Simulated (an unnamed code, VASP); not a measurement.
## Mo2N: VASP beside the unnamed code

Aim: how closely do two programs agree when they are given the same cell, functional and k mesh? The cell is taken from a series of runs on this material, whose earlier steps may have relaxed, scaled, displaced or heated it; both programs get it as it stands.

Calculated with the unnamed code; plane waves, with VASP 6.6.1 beside it; PBE.

## 1. The structure

The cell holds 3 atoms: 1 N and 2 Mo. Cell: a = 2.745 Å, b = 2.745 Å, c = 28.600 Å, α = 90.0°, β = 90.0°, γ = 120.0°. Vacuum lies along c.

## 2. VASP: zone-centre phonons, PBE

Second derivatives magnify differences that forces hide, and they need a tight electronic threshold.

Lines of VASP's logs that name or quote its potential files are left out.

INCAR reads:

```
SYSTEM = Mo2N
PREC = Accurate
ENCUT = 600
EDIFF = 1E-08
NELM = 120
ISMEAR = 1
SIGMA = 0.2
LREAL = .FALSE.
ALGO = Normal
GGA = PE
NBANDS = 22
LASPH = .TRUE.
LORBIT = 11
LWAVE = .FALSE.
LCHARG = .FALSE.
ISIF = 2
LDIPOL = .TRUE.
IDIPOL = 3
DIPOL = 0.5 0.5 0.35
LVHAR = .TRUE.
IBRION = 8
GGA_COMPAT = .FALSE.
NELMDL = -8
KPAR = 2
```

POSCAR reads:

```
Mo2N
1.0
    2.7451225334      0.0000000000      0.0000000000
   -1.3725612667      2.3773458504      0.0000000000
    0.0000000000      0.0000000000     28.6000000000
N Mo
1 2
Direct
    0.0000000000      0.0000000000      0.3496503497
    0.3333333333      0.6666666667      0.3999836940
    0.6666666667      0.3333333333      0.2993170054
```

KPOINTS reads:

```
Automatic mesh
0
Gamma
18 18 1
0 0 0
```

PAW data sets: N and Mo_sv (PBE family, release 64).

The run is started by

```sh
$ mpirun -np 2 vasp_std
```

Numbers of over 12 decimals in the logs are rounded to 6 here.

The program printed:

```text
[banner, memory and clock lines left out]
running    2 mpi-ranks, on    1 nodes
 distrk:  each k-point on    1 cores,    2 groups
 distr:  one band on    1 cores,    1 groups

 POSCAR found type information on POSCAR N Mo
 POSCAR found :  2 types and       3 ions
 LDA part: xc-table for (Slater+PW92), standard interpolation
 POSCAR, INCAR and KPOINTS ok, starting setup
 FFT: planning ... GRIDC
 FFT: planning ... GRID_SOFT
 FFT: planning ... GRID
 WAVECAR not read
 entering main loop
       N       E                     dE             d eps       ncg     rms          rms(c)
DAV:   1     0.328568400518E+03    0.32857E+03   -0.19769E+04  2108   0.135E+03
DAV:   2    -0.105022165424E+02   -0.33907E+03   -0.32640E+03  1988   0.366E+02
DAV:   3    -0.309401940291E+02   -0.20438E+02   -0.19566E+02  2074   0.808E+01
DAV:   4    -0.316435973986E+02   -0.70340E+00   -0.67561E+00  2004   0.136E+01
DAV:   5    -0.316662018305E+02   -0.22604E-01   -0.22518E-01  2058   0.202E+00
DAV:   6    -0.316669926319E+02   -0.79080E-03   -0.79044E-03  2130   0.305E-01
DAV:   7    -0.316670076021E+02   -0.14970E-04   -0.14969E-04  2086   0.367E-02
DAV:   8    -0.316670077892E+02   -0.18707E-06   -0.18696E-06  2096   0.488E-03    0.295E+01
DAV:   9    -0.285373264404E+02    0.31297E+01   -0.21245E+01  1952   0.315E+01    0.849E+00
DAV:  10    -0.281872273764E+02    0.35010E+00   -0.39951E+00  1892   0.130E+01    0.682E+00
DAV:  11    -0.280051094736E+02    0.18212E+00   -0.92879E-01  1900   0.710E+00    0.543E-01
DAV:  12    -0.280037502837E+02    0.13592E-02   -0.41688E-02  1802   0.166E+00    0.254E-01
DAV:  13    -0.280027731267E+02    0.97716E-03   -0.33161E-03  2130   0.436E-01    0.831E-02
DAV:  14    -0.280025270521E+02    0.24607E-03   -0.55849E-04  2020   0.172E-01    0.489E-02
[...]
DAV:  22    -0.280027175307E+02   -0.16590E-04   -0.96361E-07  1452   0.291E-03    0.479E-04
DAV:  23    -0.280027220069E+02   -0.44762E-05   -0.15450E-07  1538   0.130E-03    0.203E-04
DAV:  24    -0.280027256674E+02   -0.36604E-05   -0.12463E-07  1420   0.675E-04    0.123E-04
DAV:  25    -0.280027267893E+02   -0.11219E-05   -0.40890E-08  1336   0.369E-04    0.617E-05
DAV:  26    -0.280027270160E+02   -0.22666E-06   -0.47430E-09  1180   0.166E-04    0.140E-05
DAV:  27    -0.280027270570E+02   -0.41069E-07   -0.40965E-10  1048   0.740E-05    0.498E-06
DAV:  28    -0.280027270685E+02   -0.11472E-07   -0.37279E-11  1030   0.427E-05    0.236E-06
DAV:  29    -0.280027270742E+02   -0.56912E-08    0.13592E-10   976   0.294E-05
   1 F= -.28002727E+02 E0= -.28003577E+02  d E =0.254948E-02
 Linear response reoptimize wavefunctions to high precision
DAV:   1    -0.280027270747E+02   -0.51750E-09    0.22903E-10   934   0.148E-05
DAV:   2    -0.280027270748E+02   -0.69122E-10    0.25332E-10   868   0.592E-06
 Linear response DOF=           4
 Linear response progress:
  Degree of freedom:   1/  4
       N       E                     dE             d eps       ncg     rms          rms(c)
RMM:   1    -0.237113620448E+00   -0.23711E+00    0.29465E-02  8431   0.228E+00
RMM:   2    -0.223314142802E+00    0.13799E-01   -0.19034E-02  6360   0.578E-01    0.242E-01
RMM:   3    -0.224499163562E+00   -0.11850E-02   -0.28134E-03  6921   0.193E-01    0.129E-01
RMM:   4    -0.226039704388E+00   -0.15405E-02   -0.63577E-04  6607   0.123E-01    0.259E-02
RMM:   5    -0.226094866907E+00   -0.55163E-04   -0.57911E-05  7544   0.319E-02    0.619E-03
RMM:   6    -0.226052154126E+00    0.42713E-04   -0.47196E-06  7263   0.782E-03    0.182E-03
RMM:   7    -0.226049645655E+00    0.25085E-05   -0.82084E-07  7321   0.259E-03    0.445E-04
RMM:   8    -0.226055931992E+00   -0.62863E-05   -0.21087E-07  7799   0.917E-04    0.140E-04
RMM:   9    -0.226055449289E+00    0.48270E-06   -0.10440E-07  7793   0.237E-04    0.223E-05
RMM:  10    -0.226055399200E+00    0.50089E-07   -0.44857E-08  7856   0.717E-05    0.780E-06
RMM:  11    -0.226055330760E+00    0.68440E-07   -0.20889E-08  7535   0.285E-05    0.252E-06
RMM:  12    -0.226055344666E+00   -0.13906E-07   -0.95923E-09  7419   0.104E-05    0.142E-06
RMM:  13    -0.226055347586E+00   -0.29198E-08   -0.81644E-09  6468   0.480E-06    0.655E-07
 first order change of Fermi-energy   0.57063E-02
 force on displaced ion       1 direction 1 :  -5.073   0.000   0.000
 Linear response progress:
  Degree of freedom:   2/  4
       N       E                     dE             d eps       ncg     rms          rms(c)
RMM:   1    -0.362349848523E+00   -0.36235E+00   -0.36599E-01  4690   0.358E+00
RMM:   2    -0.303369961360E+00    0.58980E-01   -0.14944E-02  2441   0.124E+00    0.108E+00
RMM:   3    -0.977633910503E+00   -0.67426E+00   -0.12074E+00  3543   0.252E+00    0.410E+00
RMM:   4    -0.270494102013E+00    0.70714E+00   -0.25568E-01  3070   0.208E+00    0.386E-01
RMM:   5    -0.271809360958E+00   -0.13153E-02   -0.64064E-03  2625   0.391E-01    0.241E-01
RMM:   6    -0.271364599114E+00    0.44476E-03   -0.71234E-04  2349   0.153E-01    0.173E-02
RMM:   7    -0.271316732616E+00    0.47866E-04   -0.84432E-05  2952   0.429E-02    0.919E-03
RMM:   8    -0.271292705746E+00    0.24027E-04   -0.14320E-05  2643   0.112E-02    0.344E-03
RMM:   9    -0.271317385162E+00   -0.24679E-04   -0.15330E-06  2983   0.448E-03    0.200E-03
RMM:  10    -0.271332555765E+00   -0.15171E-04   -0.26592E-06  2612   0.295E-03    0.992E-04
RMM:  11    -0.271339966288E+00   -0.74105E-05   -0.14830E-06  2678   0.214E-03    0.556E-04
RMM:  12    -0.271340451515E+00   -0.48523E-06   -0.11564E-06  2725   0.135E-03    0.287E-04
RMM:  13    -0.271338695137E+00    0.17564E-05   -0.74487E-07  2798   0.868E-04    0.251E-04
RMM:  14    -0.271334164933E+00    0.45302E-05   -0.80465E-07  2949   0.651E-04    0.124E-04
RMM:  15    -0.271332648287E+00    0.15166E-05   -0.33675E-07  2886   0.404E-04    0.424E-05
RMM:  16    -0.271332303684E+00    0.34460E-06   -0.44571E-08  2874   0.131E-04    0.267E-05
RMM:  17    -0.271331955793E+00    0.34789E-06   -0.30161E-09  2944   0.193E-04    0.189E-05
RMM:  18    -0.271332037197E+00   -0.81403E-07   -0.72716E-08  2866   0.649E-05    0.162E-05
RMM:  19    -0.271332443678E+00   -0.40648E-06    0.35051E-09  2879   0.627E-05    0.180E-05
RMM:  20    -0.271332785030E+00   -0.34135E-06   -0.11130E-09  2802   0.504E-05    0.904E-06
RMM:  21    -0.271333012527E+00   -0.22750E-06    0.41776E-09  2667   0.328E-05    0.445E-06
RMM:  22    -0.271333111149E+00   -0.98622E-07    0.40096E-09  2459   0.138E-05    0.837E-07
RMM:  23    -0.271333128678E+00   -0.17528E-07    0.26540E-09  2533   0.478E-06    0.433E-07
RMM:  24    -0.271333127205E+00    0.14729E-08    0.14556E-10  1877   0.167E-06    0.169E-07
 first order change of Fermi-energy  -0.42261E-01
 force on displaced ion       1 direction 3 :   0.000   0.000   9.174
 Linear response progress:
  Degree of freedom:   3/  4
       N       E                     dE             d eps       ncg     rms          rms(c)
RMM:   1    -0.725463085274E+00   -0.72546E+00    0.37096E+00  7583   0.205E+01
RMM:   2    -0.526833008541E+00    0.19863E+00   -0.29640E-01 10503   0.376E+00    0.198E-01
RMM:   3    -0.524704449202E+00    0.21286E-02   -0.10759E-02 14205   0.611E-01    0.108E-01
RMM:   4    -0.522987242445E+00    0.17172E-02   -0.17625E-03 15439   0.230E-01    0.423E-02
RMM:   5    -0.522695577290E+00    0.29167E-03   -0.34286E-04 16604   0.792E-02    0.786E-03
RMM:   6    -0.522804384454E+00   -0.10881E-03   -0.20108E-04 14928   0.317E-02    0.154E-02
RMM:   7    -0.522832216268E+00   -0.27832E-04   -0.25186E-04 14524   0.186E-02    0.333E-03
RMM:   8    -0.522929781903E+00   -0.97566E-04   -0.19286E-04 13971   0.129E-02    0.158E-03
RMM:   9    -0.522943327082E+00   -0.13545E-04   -0.10805E-04 15815   0.592E-03    0.287E-04
RMM:  10    -0.522938270492E+00    0.50566E-05   -0.68916E-05 15166   0.331E-03    0.154E-04
RMM:  11    -0.522938843994E+00   -0.57350E-06   -0.45726E-05 15893   0.195E-03    0.132E-04
RMM:  12    -0.522941472460E+00   -0.26285E-05   -0.28882E-05 15020   0.141E-03    0.346E-05
RMM:  13    -0.522942074712E+00   -0.60225E-06   -0.18618E-05 16951   0.865E-04    0.345E-05
RMM:  14    -0.522942718466E+00   -0.64375E-06   -0.12017E-05 15690   0.569E-04    0.275E-05
RMM:  15    -0.522942687645E+00    0.30821E-07   -0.77728E-06 17199   0.366E-04    0.438E-05
RMM:  16    -0.522942818008E+00   -0.13036E-06   -0.52643E-06 15458   0.254E-04    0.428E-05
RMM:  17    -0.522942734134E+00    0.83875E-07   -0.34216E-06 14868   0.169E-04    0.510E-05
RMM:  18    -0.522942736619E+00   -0.24853E-08   -0.22816E-06 14793   0.115E-04    0.551E-05
RMM:  19    -0.522942777590E+00   -0.40971E-07   -0.15644E-06 14747   0.815E-05    0.560E-05
RMM:  20    -0.522942771316E+00    0.62738E-08   -0.10588E-06 11971   0.554E-05    0.588E-05
 first order change of Fermi-energy   0.37510E-03
 force on displaced ion       2 direction 1 :  -4.052   0.001   0.000
 Linear response progress:
  Degree of freedom:   4/  4
       N       E                     dE             d eps       ncg     rms          rms(c)
RMM:   1    -0.127129306083E+01   -0.12713E+01    0.38464E+00  2141   0.206E+01
RMM:   2    -0.110921768915E+01    0.16208E+00   -0.98910E-01  2405   0.421E+00    0.233E+00
RMM:   3    -0.543540366425E+01   -0.43262E+01   -0.27620E+00  3305   0.675E+00    0.113E+01
RMM:   4    -0.806673751421E+00    0.46287E+01   -0.16971E+00  3421   0.537E+00    0.606E-01
RMM:   5    -0.793038318488E+00    0.13635E-01   -0.58289E-02  3217   0.110E+00    0.163E-01
RMM:   6    -0.793898222431E+00   -0.85990E-03   -0.92951E-03  3488   0.353E-01    0.693E-02
RMM:   7    -0.793943312195E+00   -0.45090E-04    0.24561E-04  3332   0.142E-01    0.469E-02
RMM:   8    -0.794301707103E+00   -0.35839E-03   -0.14924E-04  3401   0.717E-02    0.171E-02
RMM:   9    -0.794422400829E+00   -0.12069E-03   -0.52308E-05  3437   0.326E-02    0.935E-03
RMM:  10    -0.794582352574E+00   -0.15995E-03    0.97146E-06  3203   0.202E-02    0.387E-03
RMM:  11    -0.794621012424E+00   -0.38660E-04    0.11073E-05  3556   0.107E-02    0.202E-03
RMM:  12    -0.794655593369E+00   -0.34581E-04    0.10336E-05  3031   0.803E-03    0.115E-03
RMM:  13    -0.794661506677E+00   -0.59133E-05    0.58494E-06  3235   0.471E-03    0.600E-04
RMM:  14    -0.794647852656E+00    0.13654E-04    0.69814E-06  3080   0.302E-03    0.736E-04
[...]
RMM:  22    -0.794621830455E+00   -0.13536E-05    0.27703E-07  3164   0.990E-05    0.186E-05
RMM:  23    -0.794622954232E+00   -0.11238E-05    0.12650E-07  3070   0.787E-05    0.942E-06
RMM:  24    -0.794623265524E+00   -0.31129E-06    0.13523E-07  3118   0.502E-05    0.198E-06
RMM:  25    -0.794623382474E+00   -0.11695E-06    0.72164E-08  2951   0.270E-05    0.200E-06
RMM:  26    -0.794623350616E+00    0.31858E-07    0.49707E-08  2940   0.176E-05    0.140E-06
RMM:  27    -0.794623312695E+00    0.37921E-07    0.25507E-08  2992   0.111E-05    0.476E-07
RMM:  28    -0.794623294305E+00    0.18390E-07    0.21678E-08  2896   0.779E-06    0.290E-07
RMM:  29    -0.794623292103E+00    0.22020E-08    0.13470E-08  1474   0.516E-06    0.233E-07
 first order change of Fermi-energy  -0.36510E+00
 force on displaced ion       2 direction 3 :  -0.000  -0.000 -45.711
 Linear response finished
```

Parts of OUTCAR (step 2):

```text
ion  position               nearest neighbor table
   1  0.000  0.000  0.350-   2 2.14   3 2.14   2 2.14   3 2.14   3 2.14   2 2.14
   2  0.333  0.667  0.400-   1 2.14   1 2.14   1 2.14   3 3.29   3 3.29   3 3.29
   3  0.667  0.333  0.299-   1 2.14   1 2.14   1 2.14   2 3.29   2 3.29   2 3.29

  LATTYP: Found a hexagonal cell.
 ALAT       =     2.7451225334
 C/A-ratio  =    10.4184784657

 Subroutine GETGRP returns: Found 12 space group operations
 (whereof  6 operations were pure point group operations)

The static configuration has the point symmetry C_3v.
 The point group associated with its full space group is D_3d.

 Found     37 irreducible k-points:

   k-points           NKPTS =     37   k-points in BZ     NKDIM =     37   number of bands    NBANDS=     22

   dimension x,y,z NGX =    24 NGY =   24 NGZ =  240
   dimension x,y,z NGXF=    48 NGYF=   48 NGZF=  480

   ENCUT  =  600.0 eV  44.10 Ry    6.64 a.u.   5.48  5.48 57.12*2*pi/ulx,y,z

   NELECT =      33.0000    total number of electrons

 k-points in reciprocal lattice and weights: Automatic mesh
   0.00000000  0.00000000  0.00000000       0.003
   0.05555556  0.00000000  0.00000000       0.019
   0.11111111  0.00000000  0.00000000       0.019
   0.16666667 -0.00000000  0.00000000       0.019
   0.22222222 -0.00000000  0.00000000       0.019
   0.27777778  0.00000000  0.00000000       0.019
   0.33333333 -0.00000000  0.00000000       0.019
   0.38888889  0.00000000  0.00000000       0.019
   0.44444444 -0.00000000  0.00000000       0.019
[...]
0.33333333  0.27777778  0.00000000       0.037
   0.33333333  0.33333333  0.00000000       0.006

 dipolmoment           0.000000      0.000000      0.000000 electrons x Angstroem

 average (electrostatic) potential at core
       1 -71.9562       2 -83.6926       3 -83.6926

  Total        1.9654828      1.9654828      0.0644299      0.0000000      0.0000000     -0.0000000
  in kB       16.8717330     16.8717330      0.5530672      0.0000000      0.0000000     -0.0000000
  external PRESSURE =      11.4321777 kB  Pullay stress =       0.0000000 kB

  energy-cutoff  :      600.00
  volume of cell :      186.65
      direct lattice vectors                 reciprocal lattice vectors
     2.745122533  0.000000000  0.000000000     0.364282464  0.210318579  0.000000000
    -1.372561267  2.377345850  0.000000000     0.000000000  0.420637157  0.000000000
     0.000000000  0.000000000 28.600000000     0.000000000  0.000000000  0.034965035

 POSITION                                       TOTAL-FORCE (eV/Angst)
 -----------------------------------------------------------------------------------
      0.00000      0.00000     10.00000         0.000000     -0.000000     -0.000000
     -0.00000      1.58490     11.43953         0.000000      0.000000      0.044011
      1.37256      0.79245      8.56047        -0.000000     -0.000000     -0.044011
 -----------------------------------------------------------------------------------
    total drift:                               -0.000000     -0.000000      0.000032

 Eigenvectors and eigenvalues of the dynamical matrix
 ----------------------------------------------------

   1 f  =   19.963471 THz   125.434188 2PiTHz  665.909718 cm-1    82.562245 meV
             X         Y         Z           dx          dy          dz
      0.000000  0.000000 10.000000    -0.000000    0.000000   -0.517480
     -0.000000  1.584897 11.439534    -0.000000    0.000000    0.605068
      1.372561  0.792449  8.560466     0.000000   -0.000000    0.605068

   2 f  =    9.747528 THz    61.245526 2PiTHz  325.142541 cm-1    40.312519 meV
             X         Y         Z           dx          dy          dz
      0.000000  0.000000 10.000000    -0.965411    0.000000    0.000000
     -0.000000  1.584897 11.439534     0.184367   -0.000000    0.000000
      1.372561  0.792449  8.560466     0.184367   -0.000000   -0.000000

   3 f  =    9.747528 THz    61.245526 2PiTHz  325.142541 cm-1    40.312519 meV
             X         Y         Z           dx          dy          dz
      0.000000  0.000000 10.000000    -0.000000   -0.965411   -0.000000
     -0.000000  1.584897 11.439534     0.000000    0.184367   -0.000000
      1.372561  0.792449  8.560466     0.000000    0.184367    0.000000

   4 f  =    6.218744 THz    39.073523 2PiTHz  207.434982 cm-1    25.718648 meV
             X         Y         Z           dx          dy          dz
      0.000000  0.000000 10.000000     0.000000   -0.000000    0.000000
     -0.000000  1.584897 11.439534    -0.000000    0.000000    0.707107
      1.372561  0.792449  8.560466     0.000000   -0.000000   -0.707107

   5 f  =    3.766221 THz    23.663867 2PiTHz  125.627625 cm-1    15.575833 meV
             X         Y         Z           dx          dy          dz
      0.000000  0.000000 10.000000     0.000000    0.000000    0.000000
     -0.000000  1.584897 11.439534    -0.707107    0.000008   -0.000000
      1.372561  0.792449  8.560466     0.707107   -0.000008    0.000000

   6 f  =    3.766221 THz    23.663867 2PiTHz  125.627625 cm-1    15.575833 meV
             X         Y         Z           dx          dy          dz
      0.000000  0.000000 10.000000     0.000000    0.000000   -0.000000
     -0.000000  1.584897 11.439534    -0.000008   -0.707107    0.000000
      1.372561  0.792449  8.560466     0.000008    0.707107   -0.000000

   7 f/i=    0.000450 THz     0.002826 2PiTHz    0.015000 cm-1     0.001860 meV
             X         Y         Z           dx          dy          dz
      0.000000  0.000000 10.000000    -0.260593    0.008552   -0.000000
     -0.000000  1.584897 11.439534    -0.682281    0.022390   -0.000000
      1.372561  0.792449  8.560466    -0.682281    0.022390   -0.000000

   8 f/i=    0.000450 THz     0.002826 2PiTHz    0.015000 cm-1     0.001860 meV
             X         Y         Z           dx          dy          dz
      0.000000  0.000000 10.000000    -0.008552   -0.260593    0.000000
     -0.000000  1.584897 11.439534    -0.022390   -0.682281   -0.000000
      1.372561  0.792449  8.560466    -0.022390   -0.682281    0.000000

   9 f/i=   19.091117 THz   119.953025 2PiTHz  636.811112 cm-1    78.954480 meV
             X         Y         Z           dx          dy          dz
      0.000000  0.000000 10.000000    -0.000000    0.000000    0.855695
     -0.000000  1.584897 11.439534    -0.000000    0.000000    0.365913
      1.372561  0.792449  8.560466    -0.000000    0.000000    0.365913

 ELASTIC MODULI CONTR FROM IONIC RELAXATION (kBar)
 Direction    XX          YY          ZZ          XY          YZ          ZX
 --------------------------------------------------------------------------------
 XX        -213.2119   -173.3178   -296.0112     -0.0000     42.8031      0.0000
 YY        -173.3178   -213.2119   -296.0112     -0.0000    -42.8031      0.0000
 ZZ        -296.0112   -296.0112   -453.3812     -0.0000     -0.0000      0.0000
 XY          -0.0000     -0.0000     -0.0000    -19.9471     -0.0000     51.2189
 YZ          42.8031    -42.8031     -0.0000     -0.0000    -91.8482      0.0000
 ZX           0.0000      0.0000      0.0000     51.2189      0.0000   -131.5171
 --------------------------------------------------------------------------------

 vacuum level on the upper side and lower side of the slab         3.501         3.501
```

This run has no spin polarisation, so a moment on Mo, if there is one, isn't seen. Its electron count is odd, so without a moment it is a metal by construction. Energies printed during the response cycles are not total energies of the cell.

## Rerun: the dipole correction in a response run

The input of VASP's phonon run in step 2 combines linear response (IBRION = 8) with the dipole correction (LDIPOL). VASP doesn't warn of that, but in this version the combination can spoil the modes that move atoms along the normal. The modes show it: a free slab can be moved in any direction at no cost, so three of them must be zero, yet only two lie within 10 cm⁻¹ of zero.

The rerun leaves the dipole correction out. Changes to INCAR:

```diff
-LDIPOL = .TRUE.
-IDIPOL = 3
-DIPOL = 0.5 0.5 0.35
-LVHAR = .TRUE.
-KPAR = 2
+KPAR = 8
```

KPAR shares the k points among the ranks. Before and after:

| run | LDIPOL |
| --- | --- |
| first run | on |
| rerun | off |
| finite displacements | on |

The modes in cm⁻¹, with imaginary ones negative and each column sorted, so that a row need not be the same vibration throughout:

| no. | first run | rerun | finite displacements |
| --- | --- | --- | --- |
| 1 | -636.8 | -0.2 | -0.1 |
| 2 | 0.0 | -0.2 | -0.1 |
| 3 | 0.0 | -0.1 | 0.0 |
| 4 | 125.6 | 125.3 | 125.5 |
| 5 | 125.6 | 125.3 | 125.5 |
| 6 | 207.4 | 207.8 | 207.6 |
| 7 | 325.1 | 325.1 | 325.1 |
| 8 | 325.1 | 325.1 | 325.1 |
| 9 | 665.9 | 564.5 | 565.0 |

Finite displacements (IBRION = 6) are an independent check, and do work with the dipole correction. Row by row, the rerun and that check differ by at most 0.6 cm⁻¹. Differences are taken before rounding. The first run was on 2 MPI ranks of Intel Xeon Platinum 8375C at 2.90GHz (Ice Lake), shared host. The new runs used another build of VASP 6.6.1, on 8 MPI ranks of AMD EPYC (Zen 3) in a virtual machine, shared host.

Row by row, the first run and the rerun differ most at no. 1 (-636.8 against -0.2 cm⁻¹) and no. 9 (665.9 against 564.5 cm⁻¹). The new values replace the first ones. The other numbers above are still those of the first settings.

(Part 1 of 2 ends here.)

[Lines on the potential files, build, host, timing and source positions are cut from VASP's logs without a mark.]

[Logs are printed without paths, hosts, clocks, repeated set-up lines and the standing remarks that a program may print on its own settings, such as how far it seeks lower states.]

[Hosts, paths, dates, database ids (printed as entryN), source tags and the programs' standing remarks are cut or masked in the printed files.]

[VASP runs that did not converge can be left out without a line of their own.]
